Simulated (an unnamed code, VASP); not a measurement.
**Cross-check of ZnSe (Stilleite) between VASP and the unnamed code**

Aim: how closely do two programs agree when they are given the same cell, functional and k mesh? The cell is taken from a series of runs on this material, whose earlier steps may have relaxed, scaled, displaced or heated it; both programs get it as it stands.

Main program and level: unnamed code; plane waves, with VASP 6.6.1 beside it; G0W0 gap at r2SCAN.

## Step 1: The structure

The structure is cubic, space group F-43m (No. 216). Conventional cell: a = 5.668 Å, b = 5.668 Å, c = 5.668 Å, α = 90.00°, β = 90.00°, γ = 90.00°. Nearest to Zn lie 4 Se at 2.45 Å. Se has 4 Zn at 2.45 Å nearest. Farther neighbours and most contacts between anions are not listed.

Coordinates:

```xyz
2
Lattice="0.0000 2.8338 2.8338 2.8338 0.0000 2.8338 2.8338 2.8338 0.0000" Properties=species:S:1:pos:R:3 pbc="T T T"
Zn    0.0000    0.0000    0.0000
Se    1.4169    1.4169    1.4169
```

## Step 2: VASP: G0W0 gap, r2SCAN

Quasiparticle shifts depend on high empty states and on the cores, so they are the hardest test of two PAW sets.

Lines of VASP's logs that name or quote its potential files are left out.

The run reads the wave functions of an earlier VASP run, which isn't shown here.

Contents of INCAR:

```
SYSTEM = ZnSe
PREC = Accurate
ENCUT = 430
ISMEAR = 0
SIGMA = 0.01
LREAL = .FALSE.
METAGGA = R2SCAN
LASPH = .TRUE.
NBANDS = 120
ALGO = EVGW0
NELMGW = 1
ENCUTGW = 100
NOMEGA = 64
PRECFOCK = Fast
NBANDSGW = 24
LWAVE = .FALSE.
LCHARG = .FALSE.
```

Contents of POSCAR:

```
ZnSe
1.0
    0.0000000000      2.8338000000      2.8338000000
    2.8338000000      0.0000000000      2.8338000000
    2.8338000000      2.8338000000      0.0000000000
Zn Se
1 1
Direct
    0.0000000000      0.0000000000      0.0000000000
    0.2500000000      0.2500000000      0.2500000000
```

Contents of KPOINTS:

```
Automatic mesh
0
Gamma
6 6 6
0 0 0
```

PAW data sets: Zn_sv_GW and Se_GW (PBE family, release 64).

Run with:

```sh
> mpirun -np 8 vasp_std
```

Numbers of over 12 decimals in the logs are rounded to 6 here.

The program printed:

```text
[banner, memory and clock lines left out]
running    8 mpi-ranks, on    1 nodes
 distrk:  each k-point on    8 cores,    1 groups
 distr:  one band on    1 cores,    8 groups

 POSCAR found type information on POSCAR ZnSe
 POSCAR found :  2 types and       2 ions
|                                                                             |
|           W    W    AA    RRRRR   N    N  II  N    N   GGGG   !!!           |
|           W    W   A  A   R    R  NN   N  II  NN   N  G    G  !!!           |
|           W    W  A    A  R    R  N N  N  II  N N  N  G       !!!           |
|           W WW W  AAAAAA  RRRRR   N  N N  II  N  N N  G  GGG   !            |
|           WW  WW  A    A  R   R   N   NN  II  N   NN  G    G                |
|           W    W  A    A  R    R  N    N  II  N    N   GGGG   !!!           |
|                                                                             |
|     For optimal performance we recommend to set                             |
|       NCORE = 2 up to number-of-cores-per-socket                            |
|     NCORE specifies how many cores store one orbital (NPAR=cpu/NCORE).      |
|     This setting can greatly improve the performance of VASP for DFT.       |
|     The default, NCORE=1 might be grossly inefficient on modern             |
|     multi-core architectures or massively parallel machines. Do your [...]  |
|     Unfortunately you need to use the default for GW and RPA                |
|     calculations (for HF NCORE is supported but not extensively tested      |
|     yet).                                                                   |
|                                                                             |

|                                                                             |
|               ----> ADVICE to this user running VASP <----                  |
|                                                                             |
|     You enforced a specific xc type in the INCAR file but a different       |
|     [... a line on the potential file left out ...]
|     I HOPE YOU KNOW WHAT YOU ARE DOING!                                     |
|                                                                             |

|                                                                             |
|           W    W    AA    RRRRR   N    N  II  N    N   GGGG   !!!           |
|           W    W   A  A   R    R  NN   N  II  NN   N  G    G  !!!           |
|           W    W  A    A  R    R  N N  N  II  N N  N  G       !!!           |
|           W WW W  AAAAAA  RRRRR   N  N N  II  N  N N  G  GGG   !            |
|           WW  WW  A    A  R   R   N   NN  II  N   NN  G    G                |
|           W    W  A    A  R    R  N    N  II  N    N   GGGG   !!!           |
|                                                                             |
|     The default for ENCUTGWSOFT is different in this version of VASP.       |
|     please manually set ENCUTGWSOFT =100 in the INCAR file.                 |
|                                                                             |

 LDA part: xc-table for (None), standard interpolation
 found WAVECAR, reading the header
 POSCAR, INCAR and KPOINTS ok, starting setup
 FFT: planning ... GRIDC
 FFT: planning ... GRID_SOFT
 FFT: planning ... GRID
 reading WAVECAR
 the WAVECAR file was read successfully
 initial charge from wavefunction

 The Fermi energy was updated, please check that it is located mid-gap
 values below the HOMO (VB) or above the LUMO (CB) will cause erroneous energies
 E-fermi :   3.1866

 calculate exact exchange contribution
 the WAVEDER file was read successfully
|                                                                             |
|           W    W    AA    RRRRR   N    N  II  N    N   GGGG   !!!           |
|           W    W   A  A   R    R  NN   N  II  NN   N  G    G  !!!           |
|           W    W  A    A  R    R  N N  N  II  N N  N  G       !!!           |
|           W WW W  AAAAAA  RRRRR   N  N N  II  N  N N  G  GGG   !            |
|           WW  WW  A    A  R   R   N   NN  II  N   NN  G    G                |
|           W    W  A    A  R    R  N    N  II  N    N   GGGG   !!!           |
|                                                                             |
|     Automatic setting of frequency mesh for GW failed. Frequency mesh       |
|     properly not suitable for determining QP energies. Consider             |
|     increasing number of kpoints.                                           |
|                                                                             |

energies w=
    0.000    0.000    1.374    0.000    2.745    0.000    4.110    0.000
    5.467    0.000    6.813    0.000    8.146    0.000    9.466    0.000
   10.769    0.000   12.057    0.000   13.327    0.000   14.580    0.000
   15.817    0.000   17.038    0.000   18.243    0.000   19.435    0.000
   20.613    0.000   21.780    0.000   22.938    0.000   24.087    0.000
   25.231    0.000   26.372    0.000   27.510    0.000   28.650    0.000
   29.792    0.000   30.941    0.000   32.098    0.000   33.266    0.000
   34.449    0.000   35.650    0.000   36.872    0.000   38.120    0.000
   39.397    0.000   40.707    0.000   42.057    0.000   43.451    0.000
   44.895    0.000   46.397    0.000   47.964    0.000   49.604    0.000
   51.328    0.000   53.148    0.000   55.075    0.000   57.125    0.000
   59.316    0.000   61.669    0.000   64.207    0.000   66.960    0.000
   69.963    0.000   73.259    0.000   76.899    0.000   80.947    0.000
   85.483    0.000   90.609    0.000   96.454    0.000  103.189    0.000
  111.040    0.000  120.314    0.000  131.440    0.000  145.033    0.000
  162.011    0.000  183.804    0.000  212.771    0.000  253.100    0.000
 responsefunction array rank=     120
 LDA part: xc-table for (None), standard interpolation

 allocating   8 responsefunctions rank=   120
 shmem allocating  64 responsefunctions rank=   120
 response function shared by NCSHMEM nodes    1
 Doing            8  frequencies on each core in blocks of           64
NQ=   1    0.0000    0.0000    0.0000,
|.........|.........|.........|.........|.........|.........|.........|.........
 performed        693000 updates of chi_q(r,r)
 total number of BLAS operations         70.80 Gflops
NQ=   2    0.1667    0.0000    0.0000,
|.........|.........|.........|.........|.........|.........|.........|.........
 performed       1777000 updates of chi_q(r,r)
 total number of BLAS operations        164.66 Gflops
NQ=   3    0.3333    0.0000    0.0000,
|.........|.........|.........|.........|.........|.........|.........|.........
 performed       2861000 updates of chi_q(r,r)
 total number of BLAS operations        249.71 Gflops
NQ=   4    0.5000    0.0000    0.0000,
|.........|.........|.........|.........|.........|.........|.........|.........
 performed       3807000 updates of chi_q(r,r)
 total number of BLAS operations        338.03 Gflops
NQ=   5    0.1667    0.1667    0.0000,
|.........|.........|.........|.........|.........|.........|.........|.........
 performed       4891000 updates of chi_q(r,r)
 total number of BLAS operations        433.71 Gflops
NQ=   6    0.3333    0.1667    0.0000,
|.........|.........|.........|.........|.........|.........|.........|.........
 performed       6471000 updates of chi_q(r,r)
 total number of BLAS operations        567.82 Gflops
NQ=   7    0.5000    0.1667    0.0000,
|.........|.........|.........|.........|.........|.........|.........|.........
 performed       8051000 updates of chi_q(r,r)
 total number of BLAS operations        707.18 Gflops
NQ=   8   -0.3333    0.1667    0.0000,
|.........|.........|.........|.........|.........|.........|.........|.........
 performed       9631000 updates of chi_q(r,r)
 total number of BLAS operations        841.29 Gflops
NQ=   9   -0.1667    0.1667    0.0000,
|.........|.........|.........|.........|.........|.........|.........|.........
 performed      11026000 updates of chi_q(r,r)
 total number of BLAS operations        950.73 Gflops
NQ=  10    0.3333    0.3333    0.0000,
|.........|.........|.........|.........|.........|.........|.........|.........
 performed      12110000 updates of chi_q(r,r)
 total number of BLAS operations       1044.59 Gflops
NQ=  11    0.5000    0.3333    0.0000,
|.........|.........|.........|.........|.........|.........|.........|.........
 performed      13690000 updates of chi_q(r,r)
 total number of BLAS operations       1176.11 Gflops
NQ=  12   -0.3333    0.3333    0.0000,
|.........|.........|.........|.........|.........|.........|.........|.........
 performed      15085000 updates of chi_q(r,r)
 total number of BLAS operations       1290.02 Gflops
NQ=  13    0.5000    0.5000    0.0000,
|.........|.........|.........|.........|.........|.........|.........|.........
 performed      15950000 updates of chi_q(r,r)
 total number of BLAS operations       1370.81 Gflops
NQ=  14    0.5000    0.3333    0.1667,
|.........|.........|.........|.........|.........|.........|.........|.........
 performed      17702000 updates of chi_q(r,r)
 total number of BLAS operations       1513.86 Gflops
NQ=  15   -0.3333    0.3333    0.1667,
|.........|.........|.........|.........|.........|.........|.........|.........
 performed      19362000 updates of chi_q(r,r)
 total number of BLAS operations       1657.57 Gflops
NQ=  16   -0.3333    0.5000    0.1667,
|.........|.........|.........|.........|.........|.........|.........|.........
 performed      20763000 updates of chi_q(r,r)
 total number of BLAS operations       1778.84 Gflops
 resolving degeneracies of screened two electron integrals

 calculate QP shifts <psi_nk| G(iteration)W_0 |psi_nk>: iteration 1
 entering main loop
```

OUTCAR, selected parts (step 2):

```text
ion  position               nearest neighbor table
   1  0.000  0.000  0.000-   2 2.45   2 2.45   2 2.45   2 2.45
   2  0.250  0.250  0.250-   1 2.45   1 2.45   1 2.45   1 2.45

  LATTYP: Found a face centered cubic cell.
 ALAT       =     5.6676000000

 Subroutine GETGRP returns: Found 24 space group operations
 (whereof 24 operations were pure point group operations)

The static configuration has the point symmetry T_d .

 Found     16 irreducible k-points:

   k-points           NKPTS =     16   k-points in BZ     NKDIM =    216   number of bands    NBANDS=    120

   dimension x,y,z NGX =    28 NGY =   28 NGZ =   28
   dimension x,y,z NGXF=    56 NGYF=   56 NGZF=   56

   ENCUT  =  430.0 eV  31.60 Ry    5.62 a.u.   6.78  6.78  6.78*2*pi/ulx,y,z

   NELECT =      26.0000    total number of electrons

  energy-cutoff  :      430.00
  volume of cell :       45.51
      direct lattice vectors                 reciprocal lattice vectors
     0.000000000  2.833800000  2.833800000    -0.176441527  0.176441527  0.176441527
     2.833800000  0.000000000  2.833800000     0.176441527 -0.176441527  0.176441527
     2.833800000  2.833800000  0.000000000     0.176441527  0.176441527 -0.176441527

 k-points in reciprocal lattice and weights: Automatic mesh
   0.00000000  0.00000000  0.00000000       0.005
   0.16666667  0.00000000  0.00000000       0.037
   0.33333333  0.00000000  0.00000000       0.037
   0.50000000  0.00000000  0.00000000       0.019
   0.16666667  0.16666667  0.00000000       0.028
   0.33333333  0.16666667  0.00000000       0.111
   0.50000000  0.16666667  0.00000000       0.111
  -0.33333333  0.16666667  0.00000000       0.111
  -0.16666667  0.16666667  0.00000000       0.056
[...]
-0.33333333  0.33333333  0.16666667       0.111
  -0.33333333  0.50000000  0.16666667       0.056

 E-fermi :   3.1866

 QP shifts <psi_nk| G(iteration)W_0 |psi_nk>: iteration 1
 for sc-GW calculations column KS-energies equals QP-energies in previous step
 and V_xc(KS)=  KS-energies - (<T + V_ion + V_H > + <T+V_H+V_ion>^1  + <V_x>^1)
 k-point   1 :       0.0000    0.0000    0.0000
  band No.  KS-energies  QP-energies   sigma(KS)   V_xc(KS)     V^pw_x(r,r')   Z            occupation Imag(sigma)
    ...
     10      -4.0062      -5.8221     -34.5821     -32.0845     -42.7869       0.7270       2.0000       0.9103
     11       2.2626       1.7040     -16.1390     -15.4410     -18.0503       0.8003       2.0000       0.3487
     12       2.2626       1.7040     -16.1390     -15.4410     -18.0503       0.8003       2.0000       0.3487
     13       2.2626       1.7040     -16.1390     -15.4410     -18.0503       0.8003       2.0000       0.3487
     14       4.1106       4.6519     -10.0633     -10.7228      -6.7617       0.8209       0.0000      -0.3192
     15       8.5756       9.1156      -9.5441     -10.2046      -5.6758       0.8176       0.0000      -0.4616
     16       8.5756       9.1156      -9.5441     -10.2046      -5.6758       0.8176       0.0000      -0.4616
     17       8.5756       9.1156      -9.5441     -10.2046      -5.6758       0.8176       0.0000      -0.4616
    ...

 k-point   2 :       0.1667    0.0000    0.0000
  band No.  KS-energies  QP-energies   sigma(KS)   V_xc(KS)     V^pw_x(r,r')   Z            occupation Imag(sigma)
    ...
     10      -4.0078      -5.8224     -34.5689     -32.0717     -42.7737       0.7266       2.0000       0.9112
     11       0.4080      -0.2951     -15.6784     -14.7955     -17.8463       0.7963       2.0000       0.4321
     12       2.0073       1.4255     -15.8610     -15.1335     -17.7898       0.7997       2.0000       0.3598
     13       2.0073       1.4255     -15.8610     -15.1335     -17.7898       0.7997       2.0000       0.3598
     14       5.3191       5.9110     -10.3780     -11.1027      -7.0129       0.8168       0.0000      -0.3473
     15       8.6309       9.1623      -9.6430     -10.2930      -5.8113       0.8175       0.0000      -0.4749
     16       8.9880       9.5480      -9.6619     -10.3479      -5.7164       0.8164       0.0000      -0.4863
     17       8.9880       9.5480      -9.6619     -10.3479      -5.7164       0.8164       0.0000      -0.4863
    ...

 k-point   3 :       0.3333    0.0000    0.0000
  band No.  KS-energies  QP-energies   sigma(KS)   V_xc(KS)     V^pw_x(r,r')   Z            occupation Imag(sigma)
    ...
     10      -3.9999      -5.8152     -34.6084     -32.1121     -42.8247       0.7272       2.0000       0.9131
     11      -1.8221      -2.7670     -16.2182     -15.0135     -19.3494       0.7844       2.0000       0.6439
     12       1.5708       0.9522     -15.4098     -14.6347     -17.3854       0.7982       2.0000       0.3823
     13       1.5708       0.9522     -15.4098     -14.6347     -17.3854       0.7982       2.0000       0.3823
     14       5.4509       6.0419     -10.0769     -10.7986      -6.5883       0.8189       0.0000      -0.3610
     15       9.2424       9.7813      -9.5790     -10.2390      -5.6506       0.8167       0.0000      -0.4969
     16       9.2424       9.7813      -9.5790     -10.2390      -5.6506       0.8167       0.0000      -0.4969
     17      10.3624      10.9105      -9.3315     -10.0049      -5.1126       0.8140       0.0000      -0.6203
    ...

 k-point   4 :       0.5000    0.0000    0.0000
  band No.  KS-energies  QP-energies   sigma(KS)   V_xc(KS)     V^pw_x(r,r')   Z            occupation Imag(sigma)
    ...
     10      -3.8487      -5.6406     -34.3146     -31.8649     -42.4502       0.7315       2.0000       0.9248
     11      -3.0408      -3.9404     -12.5378     -11.3962     -15.2520       0.7880       2.0000       0.7551
     12       1.3781       0.7469     -15.1981     -14.4059     -17.1925       0.7968       2.0000       0.3926
     13       1.3781       0.7469     -15.1981     -14.4059     -17.1925       0.7968       2.0000       0.3926
     14       5.3059       5.8876     -10.1391     -10.8491      -6.6951       0.8194       0.0000      -0.3541
     15       9.1284       9.6432      -9.4939     -10.1231      -5.6355       0.8182       0.0000      -0.4861
     16       9.1284       9.6432      -9.4939     -10.1231      -5.6355       0.8182       0.0000      -0.4861
     17      11.3240      11.6795      -8.1499      -8.5851      -3.8045       0.8169       0.0000      -0.6898
    ...

[... 4 further parts left out ...]
```

## Correction: the frequency grid was too coarse

The log of VASP's run of step 2 holds a warning that should have been acted on:

```text
 -----------------------------------------------------------------------------
|                                                                             |
|           W    W    AA    RRRRR   N    N  II  N    N   GGGG   !!!           |
|           W    W   A  A   R    R  NN   N  II  NN   N  G    G  !!!           |
|           W    W  A    A  R    R  N N  N  II  N N  N  G       !!!           |
|           W WW W  AAAAAA  RRRRR   N  N N  II  N  N N  G  GGG   !            |
|           WW  WW  A    A  R   R   N   NN  II  N   NN  G    G                |
|           W    W  A    A  R    R  N    N  II  N    N   GGGG   !!!           |
|                                                                             |
|     Automatic setting of frequency mesh for GW failed. Frequency mesh       |
|     properly not suitable for determining QP energies. Consider             |
|     increasing number of kpoints.                                           |
|                                                                             |
 -----------------------------------------------------------------------------
```

The input set NOMEGA = 64 and nothing else about the grid, which reaches 253 eV with a spacing of 1.30 eV near 10 eV. Its first step, 1.37 eV, is too large beside a starting gap of 1.85 eV. The warning suggests more k points, but the grid itself can be refined on the same mesh. A coarse grid also brings a wide broadening, because the default CSHIFT goes as OMEGAMAX/NOMEGA, and that shifts the quasiparticle levels.

The cure is more frequencies, with the end of the grid's dense part (OMEGAMAX) set by hand. CSHIFT is fixed as well, or the broadening would change with every grid. After a fresh ground state and empty bands, the GW step runs with these changes:

```diff
-NOMEGA = 64
+NOMEGA = 384
+MAXMEM = 1400
+OMEGAMAX = 30
+CSHIFT = 0.2
```

MAXMEM only caps each rank's memory. Started by `mpirun -np 8 vasp_std`, it gives these band edges in OUTCAR:

```text
 k-point   1 :       0.0000    0.0000    0.0000
  band No.  KS-energies  QP-energies   sigma(KS)   V_xc(KS)     V^pw_x(r,r')   Z            occupation Imag(sigma)
    ...
     13       2.2626       1.8359     -15.9885     -15.4410     -18.0502       0.7794       2.0000       0.0313
     14       4.1106       4.4786     -10.2660     -10.7228      -6.7617       0.8055       0.0000      -0.0348
```

One finer run alone wouldn't show convergence, so it is part of a series:

| run | NOMEGA | OMEGAMAX (eV) | CSHIFT (eV) | spacing near 10 eV (eV) | grid warning | gap (eV) |
| --- | --- | --- | --- | --- | --- | --- |
| first run | 64 | default | default | 1.30 | yes | 2.948 |
| the same again | 64 | default | default | 1.30 | yes | 2.948 |
| test | 192 | 30 | 0.4 | 0.30 | no | 2.657 |
| test | 192 | 30 | 0.2 | 0.30 | no | 2.641 |
| rerun | 384 | 30 | 0.2 | 0.15 | no | 2.643 |

Doubling the grid from 192 to 384 points moves the gap by 2 meV, and the warning is gone. Halving the broadening from 0.4 to 0.2 eV moves it by 16 meV. That leaves about 0.02 eV of doubt from the frequency integration. The first run was on 8 MPI ranks of AMD EPYC 7R43 (Zen 3), shared host. The new runs used another build of VASP 6.6.1, on 8 MPI ranks of AMD EPYC (Zen 3) in a virtual machine, shared host.

The quasiparticle gap on this mesh is 2.64 eV, not 2.95 eV: the first grid put it 0.31 eV (12 %) too high. Any other number that rests on VASP's first quasiparticle levels is still that of the coarse grid. The reruns keep the bands, response cutoff and k mesh of the first, so they say nothing about convergence in those.

(Continued in part 2 of 2.)

[Lines on the potential files, build, host, timing and source positions are cut from VASP's logs without a mark.]

[Logs are printed without paths, hosts, clocks, repeated set-up lines and the standing remarks that a program may print on its own settings, such as how far it seeks lower states.]

[Hosts, paths, dates, database ids (printed as entryN), source tags and the programs' standing remarks are cut or masked in the printed files.]
